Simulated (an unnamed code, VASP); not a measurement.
**TiSeS: VASP beside the unnamed code**

Wanted: the spread between two codes on one cell, functional and k mesh. The cell is taken from a series of runs on this material, whose earlier steps may have relaxed, scaled, displaced or heated it; both programs get it as it stands.

Method: plane waves, with VASP 6.6.1 beside it; PBEsol, in the unnamed code.

### Step 1. The starting structure

The cell holds 3 atoms: 1 Ti, 1 S and 1 Se. Its edges and angles: a = 3.512 Å, b = 3.436 Å, c = 30.000 Å, α = 90.0°, β = 90.0°, γ = 120.7°. Vacuum lies along c.

Structure file:

```xyz
3
Lattice="3.5122 0.0000 0.0000 -1.7561 2.9531 0.0000 0.0000 0.0000 30.0000" Properties=species:S:1:pos:R:3
Ti    1.7561    2.9472   10.0617
S     0.0000    1.9830   11.3800
Se    1.7561    0.9759    8.4583
```

### Step 2. VASP: zone-centre phonons, PBEsol, pair 1

Second derivatives magnify differences that forces hide, and they need a tight electronic threshold.

Lines of VASP's logs that name or quote its potential files are left out.

Input file INCAR:

```
SYSTEM = TiSeS
PREC = Accurate
ENCUT = 500
EDIFF = 1E-08
NELM = 120
ISMEAR = 1
SIGMA = 0.2
LREAL = .FALSE.
ALGO = Normal
GGA = PS
NBANDS = 18
LASPH = .TRUE.
LORBIT = 11
LWAVE = .FALSE.
LCHARG = .FALSE.
ISIF = 2
LDIPOL = .TRUE.
IDIPOL = 3
DIPOL = 0.5 0.5 0.332
LVHAR = .TRUE.
IBRION = 8
GGA_COMPAT = .FALSE.
NELMDL = -8
KPAR = 2
```

Input file POSCAR:

```
TiSeS
1.0
    3.5122437427      0.0000000000      0.0000000000
   -1.7561218714      2.9530993257      0.0000000000
    0.0000000000      0.0000000000     30.0000000000
Ti S Se
1 1 1
Direct
    0.9990081745      0.9980163490      0.3353912282
    0.3357555287      0.6715110574      0.3793328740
    0.6652362968      0.3304725937      0.2819425645
```

Input file KPOINTS:

```
Automatic mesh
0
Gamma
15 15 1
0 0 0
```

PAW data sets: Ti_sv, S and Se (PBE family, release 64).

Run with:

```console
> mpirun -np 2 vasp_std
```

Numbers of over 12 decimals in the logs are rounded to 6 here.

Log:

```text
[banner, memory and clock lines left out]
running    2 mpi-ranks, on    1 nodes
 distrk:  each k-point on    1 cores,    2 groups
 distr:  one band on    1 cores,    1 groups

 POSCAR found type information on POSCAR TiS Se
 POSCAR found :  3 types and       3 ions
|                                                                             |
|               ----> ADVICE to this user running VASP <----                  |
|                                                                             |
|     You enforced a specific xc type in the INCAR file but a different       |
|     [... a line on the potential file left out ...]
|     I HOPE YOU KNOW WHAT YOU ARE DOING!                                     |
|                                                                             |

 LDA part: xc-table for (Slater+PW92), standard interpolation
 POSCAR, INCAR and KPOINTS ok, starting setup
 FFT: planning ... GRIDC
 FFT: planning ... GRID_SOFT
 FFT: planning ... GRID
 WAVECAR not read
 entering main loop
       N       E                     dE             d eps       ncg     rms          rms(c)
DAV:   1     0.170926348020E+03    0.17093E+03   -0.10417E+04  2816   0.969E+02
DAV:   2     0.248520640644E+01   -0.16844E+03   -0.16450E+03  3042   0.239E+02
DAV:   3    -0.224785136238E+02   -0.24964E+02   -0.24695E+02  4068   0.853E+01
DAV:   4    -0.235747913752E+02   -0.10963E+01   -0.10941E+01  3216   0.174E+01
DAV:   5    -0.236569575319E+02   -0.82166E-01   -0.82146E-01  3624   0.387E+00
DAV:   6    -0.236580607894E+02   -0.11033E-02   -0.11032E-02  3300   0.523E-01
DAV:   7    -0.236580970487E+02   -0.36259E-04   -0.36259E-04  3598   0.829E-02
DAV:   8    -0.236580973593E+02   -0.31059E-06   -0.31089E-06  3326   0.903E-03    0.137E+01
DAV:   9    -0.214785554205E+02    0.21795E+01   -0.31466E+01  2886   0.455E+01    0.105E+01
DAV:  10    -0.207243611760E+02    0.75419E+00   -0.21933E+01  3176   0.338E+01    0.591E+00
DAV:  11    -0.202975525493E+02    0.42681E+00   -0.44256E+00  2500   0.166E+01    0.234E+00
DAV:  12    -0.202355453688E+02    0.62007E-01   -0.35539E-01  2610   0.471E+00    0.754E-01
DAV:  13    -0.202321768136E+02    0.33686E-02   -0.17676E-02  2984   0.986E-01    0.470E-01
DAV:  14    -0.202311863118E+02    0.99050E-03   -0.40481E-03  2712   0.423E-01    0.285E-01
[...]
DAV:  27    -0.202305071791E+02   -0.43468E-05   -0.12858E-07  2594   0.148E-03    0.597E-04
DAV:  28    -0.202305090819E+02   -0.19028E-05   -0.88989E-08  2776   0.186E-03    0.619E-04
DAV:  29    -0.202305103841E+02   -0.13022E-05   -0.47876E-08  2538   0.114E-03    0.157E-04
DAV:  30    -0.202305105646E+02   -0.18047E-06   -0.24415E-09  2112   0.275E-04    0.134E-04
DAV:  31    -0.202305107478E+02   -0.18321E-06   -0.82207E-10  1934   0.188E-04    0.123E-04
DAV:  32    -0.202305108088E+02   -0.61046E-07    0.91120E-11  1840   0.106E-04    0.411E-05
DAV:  33    -0.202305108281E+02   -0.19294E-07    0.40625E-10  1478   0.486E-05    0.344E-05
DAV:  34    -0.202305108348E+02   -0.67216E-08    0.41738E-10  1560   0.352E-05
   1 F= -.20230511E+02 E0= -.20231232E+02  d E =0.216494E-02
 Linear response reoptimize wavefunctions to high precision
DAV:   1    -0.202305108377E+02   -0.28544E-08    0.43982E-10  1816   0.291E-05
DAV:   2    -0.202305108377E+02    0.25466E-10    0.47776E-10  1536   0.128E-05
 Linear response DOF=           9
 Linear response progress:
  Degree of freedom:   1/  9
       N       E                     dE             d eps       ncg     rms          rms(c)
RMM:   1    -0.716698837645E+00   -0.71670E+00    0.12756E+01  4071   0.134E+02
RMM:   2    -0.689074562360E+00    0.27624E-01   -0.33395E-01  7163   0.478E+00    0.237E-01
RMM:   3    -0.686190970317E+00    0.28836E-02   -0.23416E-02  8128   0.102E+00    0.123E-01
[...]
RMM:  15    -0.100205141218E+00    0.25883E-07   -0.14266E-07  6242   0.132E-04    0.762E-06
RMM:  16    -0.100205210534E+00   -0.69316E-07   -0.50388E-07  6117   0.833E-05    0.958E-06
RMM:  17    -0.100205189837E+00    0.20697E-07    0.10080E-07  5920   0.596E-05    0.680E-06
RMM:  18    -0.100205202430E+00   -0.12593E-07   -0.12100E-07  6106   0.413E-05    0.343E-06
RMM:  19    -0.100205192684E+00    0.97459E-08    0.56980E-09  6254   0.297E-05    0.138E-06
 first order change of Fermi-energy  -0.33246E-01
 force on displaced ion       2 direction 2 :   0.000  -4.855  -0.226
 Linear response progress:
  Degree of freedom:   6/  9
       N       E                     dE             d eps       ncg     rms          rms(c)
RMM:   1    -0.182388814296E+00   -0.18239E+00   -0.27690E-01  4949   0.291E+00
RMM:   2    -0.142896241700E+00    0.39493E-01   -0.27490E-02  4780   0.778E-01    0.290E-01
RMM:   3    -0.140819648836E+00    0.20766E-02   -0.14341E-02  4595   0.614E-01    0.337E-01
RMM:   4    -0.138545305283E+00    0.22743E-02   -0.29185E-03  4165   0.449E-01    0.876E-02
RMM:   5    -0.138554262653E+00   -0.89574E-05   -0.77646E-04  4435   0.183E-01    0.686E-02
RMM:   6    -0.138731555947E+00   -0.17729E-03   -0.36059E-04  5143   0.106E-01    0.259E-02
RMM:   7    -0.138876761508E+00   -0.14521E-03   -0.11985E-04  5784   0.506E-02    0.110E-02
RMM:   8    -0.138975444551E+00   -0.98683E-04   -0.22677E-05  5681   0.254E-02    0.353E-03
[...]
RMM:  24    -0.139081080668E+00   -0.31399E-07   -0.73693E-08  5887   0.262E-05    0.791E-07
RMM:  25    -0.139081112288E+00   -0.31620E-07   -0.46555E-08  5940   0.225E-05    0.107E-06
RMM:  26    -0.139081149654E+00   -0.37366E-07    0.20114E-10  5846   0.206E-05    0.753E-07
RMM:  27    -0.139081160037E+00   -0.10383E-07   -0.21577E-08  5433   0.193E-05    0.300E-07
RMM:  28    -0.139081174257E+00   -0.14220E-07   -0.13317E-08  5227   0.190E-05    0.138E-07
RMM:  29    -0.139081182582E+00   -0.83244E-08   -0.54283E-09  4980   0.187E-05    0.276E-07
 first order change of Fermi-energy  -0.12454E+01
 force on displaced ion       2 direction 3 :   0.000  -0.259  -3.980
 Linear response progress:
  Degree of freedom:   7/  9
       N       E                     dE             d eps       ncg     rms          rms(c)
RMM:   1    -0.801503784230E-01   -0.80150E-01   -0.18899E-02 10043   0.137E+00
RMM:   2    -0.746250839713E-01    0.55253E-02   -0.50764E-03  7870   0.369E-01    0.718E-02
RMM:   3    -0.749634824540E-01   -0.33840E-03   -0.13453E-03  9378   0.135E-01    0.425E-02
RMM:   4    -0.753592810944E-01   -0.39580E-03   -0.26894E-04  9146   0.769E-02    0.795E-03
RMM:   5    -0.753439516875E-01    0.15329E-04   -0.88977E-05  9907   0.355E-02    0.564E-03
RMM:   6    -0.753431184206E-01    0.83327E-06   -0.15624E-05  9589   0.173E-02    0.353E-03
RMM:   7    -0.753459251693E-01   -0.28067E-05   -0.14967E-06  9731   0.897E-03    0.184E-03
RMM:   8    -0.753495795817E-01   -0.36544E-05   -0.34351E-06 10417   0.456E-03    0.617E-04
RMM:   9    -0.753510194342E-01   -0.14399E-05    0.34454E-06 10864   0.216E-03    0.226E-04
RMM:  10    -0.753517893178E-01   -0.76988E-06    0.53858E-07 11007   0.106E-03    0.804E-05
RMM:  11    -0.753520761764E-01   -0.28686E-06    0.13326E-06 11091   0.563E-04    0.261E-05
RMM:  12    -0.753519054140E-01    0.17076E-06   -0.16104E-07 11015   0.308E-04    0.201E-05
RMM:  13    -0.753519495946E-01   -0.44181E-07   -0.45784E-08 11033   0.177E-04    0.701E-06
RMM:  14    -0.753519744480E-01   -0.24853E-07   -0.71150E-08 11155   0.105E-04    0.587E-06
RMM:  15    -0.753519685154E-01    0.59325E-08    0.36235E-08 11143   0.626E-05    0.349E-06
 first order change of Fermi-energy  -0.14867E-02
 force on displaced ion       3 direction 1 :  -2.944  -0.002   0.000
 Linear response progress:
  Degree of freedom:   8/  9
       N       E                     dE             d eps       ncg     rms          rms(c)
RMM:   1    -0.795862843947E-01   -0.79586E-01   -0.23403E-02  5668   0.138E+00
RMM:   2    -0.738281121098E-01    0.57582E-02   -0.51795E-03  4497   0.373E-01    0.722E-02
RMM:   3    -0.741689208449E-01   -0.34081E-03   -0.14007E-03  5250   0.137E-01    0.431E-02
RMM:   4    -0.745581923380E-01   -0.38927E-03   -0.30667E-04  4927   0.843E-02    0.202E-02
RMM:   5    -0.745736634589E-01   -0.15471E-04   -0.90539E-05  5212   0.504E-02    0.777E-03
RMM:   6    -0.745550881351E-01    0.18575E-04   -0.22732E-05  5732   0.225E-02    0.355E-03
RMM:   7    -0.745545687288E-01    0.51941E-06   -0.51216E-06  5901   0.946E-03    0.104E-03
RMM:   8    -0.745579496941E-01   -0.33810E-05   -0.16578E-07  6179   0.409E-03    0.609E-04
RMM:   9    -0.745596426034E-01   -0.16929E-05   -0.28954E-08  6090   0.201E-03    0.285E-04
RMM:  10    -0.745606551598E-01   -0.10126E-05    0.56431E-07  6161   0.111E-03    0.754E-05
RMM:  11    -0.745603300054E-01    0.32515E-06    0.60273E-07  6185   0.588E-04    0.328E-05
RMM:  12    -0.745604162812E-01   -0.86276E-07   -0.50378E-07  6278   0.327E-04    0.170E-05
RMM:  13    -0.745603978586E-01    0.18423E-07    0.56302E-08  6318   0.181E-04    0.934E-06
RMM:  14    -0.745604098897E-01   -0.12031E-07   -0.13901E-07  6156   0.108E-04    0.526E-06
RMM:  15    -0.745603913394E-01    0.18550E-07   -0.53766E-09  6268   0.658E-05    0.331E-06
RMM:  16    -0.745604218632E-01   -0.30524E-07   -0.35405E-08  6064   0.452E-05    0.268E-06
RMM:  17    -0.745604209358E-01    0.92746E-09   -0.19488E-08  6174   0.312E-05    0.132E-06
 first order change of Fermi-energy   0.90904E-01
 force on displaced ion       3 direction 2 :   0.000  -2.970  -0.322
 Linear response progress:
  Degree of freedom:   9/  9
       N       E                     dE             d eps       ncg     rms          rms(c)
RMM:   1    -0.149795112859E+00   -0.14980E+00   -0.13429E-01  4829   0.257E+00
RMM:   2    -0.119978537433E+00    0.29817E-01   -0.14969E-02  4633   0.639E-01    0.221E-01
RMM:   3    -0.117412278068E+00    0.25663E-02   -0.12528E-02  4646   0.440E-01    0.182E-01
RMM:   4    -0.116011597648E+00    0.14007E-02   -0.16722E-03  4341   0.290E-01    0.102E-01
RMM:   5    -0.115987385366E+00    0.24212E-04   -0.61505E-04  4865   0.152E-01    0.493E-02
RMM:   6    -0.116117796483E+00   -0.13041E-03   -0.22550E-04  5714   0.704E-02    0.265E-02
RMM:   7    -0.116294043508E+00   -0.17625E-03   -0.62185E-05  5694   0.407E-02    0.825E-03
RMM:   8    -0.116368356271E+00   -0.74313E-04   -0.16988E-05  5952   0.196E-02    0.402E-03
RMM:   9    -0.116415874682E+00   -0.47518E-04   -0.72438E-06  5667   0.101E-02    0.285E-03
RMM:  10    -0.116475051951E+00   -0.59177E-04   -0.58477E-06  5011   0.779E-03    0.109E-03
RMM:  11    -0.116480668465E+00   -0.56165E-05   -0.58879E-06  5805   0.385E-03    0.524E-04
RMM:  12    -0.116506585250E+00   -0.25917E-04   -0.29089E-06  5246   0.301E-03    0.321E-04
RMM:  13    -0.116511201887E+00   -0.46166E-05   -0.31033E-06  5373   0.190E-03    0.296E-04
RMM:  14    -0.116512411599E+00   -0.12097E-05   -0.15189E-06  5458   0.130E-03    0.168E-04
[...]
RMM:  21    -0.116508215413E+00    0.18087E-06   -0.12258E-07  5791   0.550E-05    0.739E-06
RMM:  22    -0.116508184553E+00    0.30859E-07   -0.11521E-07  5982   0.372E-05    0.325E-06
RMM:  23    -0.116508199595E+00   -0.15042E-07   -0.19463E-08  5940   0.263E-05    0.866E-07
RMM:  24    -0.116508221650E+00   -0.22055E-07   -0.71869E-08  5962   0.200E-05    0.592E-07
RMM:  25    -0.116508263137E+00   -0.41486E-07    0.63937E-08  5908   0.169E-05    0.420E-07
RMM:  26    -0.116508301193E+00   -0.38056E-07   -0.51937E-08  5715   0.151E-05    0.204E-07
RMM:  27    -0.116508324324E+00   -0.23131E-07    0.37157E-08  5526   0.142E-05    0.342E-07
RMM:  28    -0.116508330214E+00   -0.58900E-08   -0.24945E-08  4897   0.136E-05    0.202E-07
 first order change of Fermi-energy  -0.49996E+00
 force on displaced ion       3 direction 3 :   0.000  -0.390  -4.082
 Linear response finished
```

Parts of OUTCAR (step 2):

```text
ion  position               nearest neighbor table
   1  0.999  0.998  0.335-   2 2.39   2 2.40   2 2.40   3 2.54   3 2.57   3 2.57
   2  0.336  0.672  0.379-   1 2.39   1 2.40   1 2.40
   3  0.665  0.330  0.282-   1 2.54   1 2.57   1 2.57

  LATTYP: Found a base centered orthorhombic cell.
 ALAT       =     3.5122437427
 B/A-ratio  =     1.6816027258
 C/A-ratio  =     8.5415484225

 Subroutine GETGRP returns: Found  2 space group operations
 (whereof  2 operations were pure point group operations)

The static configuration has the point symmetry C_1h.

 Found     64 irreducible k-points:

   k-points           NKPTS =     64   k-points in BZ     NKDIM =     64   number of bands    NBANDS=     18

   dimension x,y,z NGX =    28 NGY =   28 NGZ =  224
   dimension x,y,z NGXF=    56 NGYF=   56 NGZF=  448

   ENCUT  =  500.0 eV  36.75 Ry    6.06 a.u.   6.40  6.26 54.70*2*pi/ulx,y,z

   NELECT =      24.0000    total number of electrons

 k-points in reciprocal lattice and weights: Automatic mesh
   0.00000000  0.00000000  0.00000000       0.004
   0.06666667  0.00000000  0.00000000       0.018
   0.13333333 -0.00000000  0.00000000       0.018
   0.20000000  0.00000000  0.00000000       0.018
   0.26666667 -0.00000000  0.00000000       0.018
   0.33333333  0.00000000  0.00000000       0.018
   0.40000000  0.00000000  0.00000000       0.018
   0.46666667  0.00000000  0.00000000       0.018
   0.00000000  0.06666667  0.00000000       0.009
[...]
0.00000000  0.46666667  0.00000000       0.009
   0.06666667  0.46666667  0.00000000       0.009

 dipolmoment           0.000000      0.000000      0.000035 electrons x Angstroem

 average (electrostatic) potential at core
       1 -84.8722       2 -94.7588       3 -61.1097

  Total       -1.2381338     -0.2338886      0.0464130      0.0000000      0.0032870     -0.0000000
  in kB       -6.3752056     -1.2043027      0.2389828      0.0000000      0.0169248     -0.0000000
  external PRESSURE =      -2.4468418 kB  Pullay stress =       0.0000000 kB

  energy-cutoff  :      500.00
  volume of cell :      311.16
      direct lattice vectors                 reciprocal lattice vectors
     3.512243743  0.000000000  0.000000000     0.284718281  0.169313641  0.000000000
    -1.756121871  2.953099326  0.000000000     0.000000000  0.338627283  0.000000000
     0.000000000  0.000000000 30.000000000     0.000000000  0.000000000  0.033333333

 POSITION                                       TOTAL-FORCE (eV/Angst)
 -----------------------------------------------------------------------------------
      1.75612      2.94724     10.06174        -0.000000      0.000717      0.005845
     -0.00000      1.98304     11.37999        -0.000000      0.000704      0.019559
      1.75612      0.97592      8.45828         0.000000     -0.001421     -0.025404
 -----------------------------------------------------------------------------------
    total drift:                                0.000000     -0.000307      0.000254

 Eigenvectors and eigenvalues of the dynamical matrix
 ----------------------------------------------------

   1 f  =   13.715528 THz    86.177204 2PiTHz  457.500770 cm-1    56.722841 meV
             X         Y         Z           dx          dy          dz
      1.756122  2.947241 10.061737     0.000000   -0.019380   -0.964854
     -0.000000  1.983039 11.379986    -0.000000    0.013256    0.237440
      1.756122  0.975918  8.458277    -0.000000    0.006628    0.109929

   2 f  =    7.450290 THz    46.811554 2PiTHz  248.514930 cm-1    30.811910 meV
             X         Y         Z           dx          dy          dz
      1.756122  2.947241 10.061737     0.000000   -0.040354    0.107307
     -0.000000  1.983039 11.379986    -0.000000    0.113425    0.732953
      1.756122  0.975918  8.458277     0.000000   -0.040436   -0.659649

   3 f  =    7.063475 THz    44.381124 2PiTHz  235.612171 cm-1    29.212173 meV
             X         Y         Z           dx          dy          dz
      1.756122  2.947241 10.061737     0.484671   -0.000000    0.000000
     -0.000000  1.983039 11.379986    -0.857922    0.000000   -0.000000
      1.756122  0.975918  8.458277     0.170482   -0.000000    0.000000

   4 f  =    6.902837 THz    43.371804 2PiTHz  230.253856 cm-1    28.547827 meV
             X         Y         Z           dx          dy          dz
      1.756122  2.947241 10.061737     0.000000    0.433645   -0.009558
     -0.000000  1.983039 11.379986    -0.000000   -0.865863    0.083810
      1.756122  0.975918  8.458277     0.000000    0.213816   -0.096950

   5 f  =    4.028138 THz    25.309537 2PiTHz  134.364218 cm-1    16.659032 meV
             X         Y         Z           dx          dy          dz
      1.756122  2.947241 10.061737     0.682482   -0.000000    0.000000
     -0.000000  1.983039 11.379986     0.249006   -0.000000    0.000000
      1.756122  0.975918  8.458277    -0.687179    0.000000    0.000000

   6 f  =    3.899465 THz    24.501058 2PiTHz  130.072137 cm-1    16.126882 meV
             X         Y         Z           dx          dy          dz
      1.756122  2.947241 10.061737    -0.000000   -0.712246    0.025646
     -0.000000  1.983039 11.379986    -0.000000   -0.188349    0.032883
      1.756122  0.975918  8.458277     0.000000    0.674819    0.010529

   7 f/i=    0.002654 THz     0.016674 2PiTHz    0.088522 cm-1     0.010975 meV
             X         Y         Z           dx          dy          dz
      1.756122  2.947241 10.061737     0.000000    0.549097   -0.000046
     -0.000000  1.983039 11.379986     0.000000    0.449027   -0.000199
      1.756122  0.975918  8.458277     0.000000    0.704888    0.000181

   8 f/i=    0.010237 THz     0.064320 2PiTHz    0.341464 cm-1     0.042336 meV
             X         Y         Z           dx          dy          dz
      1.756122  2.947241 10.061737     0.547094   -0.000000    0.000000
     -0.000000  1.983039 11.379986     0.449406   -0.000000    0.000000
      1.756122  0.975918  8.458277     0.706202   -0.000000   -0.000000

   9 f/i=    5.119850 THz    32.168969 2PiTHz  170.779826 cm-1    21.173990 meV
             X         Y         Z           dx          dy          dz
      1.756122  2.947241 10.061737     0.000000   -0.033854   -0.238315
     -0.000000  1.983039 11.379986    -0.000000    0.011777   -0.631108
      1.756122  0.975918  8.458277    -0.000000    0.018865   -0.737067

 ELASTIC MODULI CONTR FROM IONIC RELAXATION (kBar)
 Direction    XX          YY          ZZ          XY          YZ          ZX
 --------------------------------------------------------------------------------
 XX         -82.3648    -61.7209   -134.8763      0.0000     36.9831     -0.0000
 YY         -61.7209   -100.7024   -147.0214      0.0000    -45.9713      0.0000
 ZZ        -134.8763   -147.0214   -260.0403      0.0000     -4.6886      0.0000
 XY           0.0000      0.0000      0.0000    -12.8110      0.0000     37.8753
 YZ          36.9831    -45.9713     -4.6886      0.0000   -142.1245      0.0000
 ZX          -0.0000      0.0000      0.0000     37.8753      0.0000   -113.9159
 --------------------------------------------------------------------------------

 vacuum level on the upper side and lower side of the slab         2.072         2.071
```

This run has no spin polarisation, so a moment on Ti, if there is one, isn't seen. Energies printed during the response cycles are not total energies of the cell. The PAW data sets were made with PBE, which is usual practice but a small mismatch for other functionals.

### A fault in the set-up: the dipole correction in a response run

The input of VASP's phonon run in step 2 combines linear response (IBRION = 8) with the dipole correction (LDIPOL). VASP doesn't warn of that, but in this version the combination can spoil the modes that move atoms along the normal. The modes show it: a free slab can be moved in any direction at no cost, so three of them must be zero, yet only two lie within 10 cm⁻¹ of zero.

The rerun leaves the dipole correction out. Changes to INCAR:

```diff
-LDIPOL = .TRUE.
-IDIPOL = 3
-DIPOL = 0.5 0.5 0.332
-LVHAR = .TRUE.
-KPAR = 2
+KPAR = 16
```

KPAR shares the k points among the ranks. The runs of the test:

| run | LDIPOL |
| --- | --- |
| first run | on |
| rerun | off |
| finite displacements | on |

The modes in cm⁻¹, with imaginary ones negative and each column sorted, so that a row need not be the same vibration throughout:

| no. | first run | rerun | finite displacements |
| --- | --- | --- | --- |
| 1 | -170.8 | -0.3 | -0.2 |
| 2 | -0.3 | -0.1 | -0.1 |
| 3 | -0.1 | -0.1 | 0.0 |
| 4 | 130.1 | 129.3 | 129.5 |
| 5 | 134.4 | 134.3 | 132.3 |
| 6 | 230.3 | 230.2 | 230.2 |
| 7 | 235.6 | 235.6 | 234.3 |
| 8 | 248.5 | 242.9 | 242.9 |
| 9 | 457.5 | 358.0 | 358.3 |

Finite displacements (IBRION = 6) are an independent check, and do work with the dipole correction. Row by row, the rerun and that check differ by at most 2.1 cm⁻¹. The first run was on 2 MPI ranks of Intel Xeon 6975P-C (Granite Rapids), shared host. The new runs used another build of VASP 6.6.1, on 16 MPI ranks of AMD EPYC (Zen 4) in a virtual machine, shared host.

Row by row, the first run and the rerun differ most at no. 1 (-170.8 against -0.3 cm⁻¹), no. 8 (248.5 against 242.9 cm⁻¹) and no. 9 (457.5 against 358.0 cm⁻¹). These values supersede the first ones. Other numbers and conclusions above still rest on the first settings, and may be off too.

(Part 1 of 2 ends here.)

[Lines on the potential files, build, host, timing and source positions are cut from VASP's logs without a mark.]

[Logs are printed without paths, hosts, clocks, repeated set-up lines and the standing remarks that a program may print on its own settings, such as how far it seeks lower states.]

[Hosts, paths, dates, database ids (printed as entryN), source tags and the programs' standing remarks are cut or masked in the printed files.]

[VASP runs that did not converge can be left out without a line of their own.]
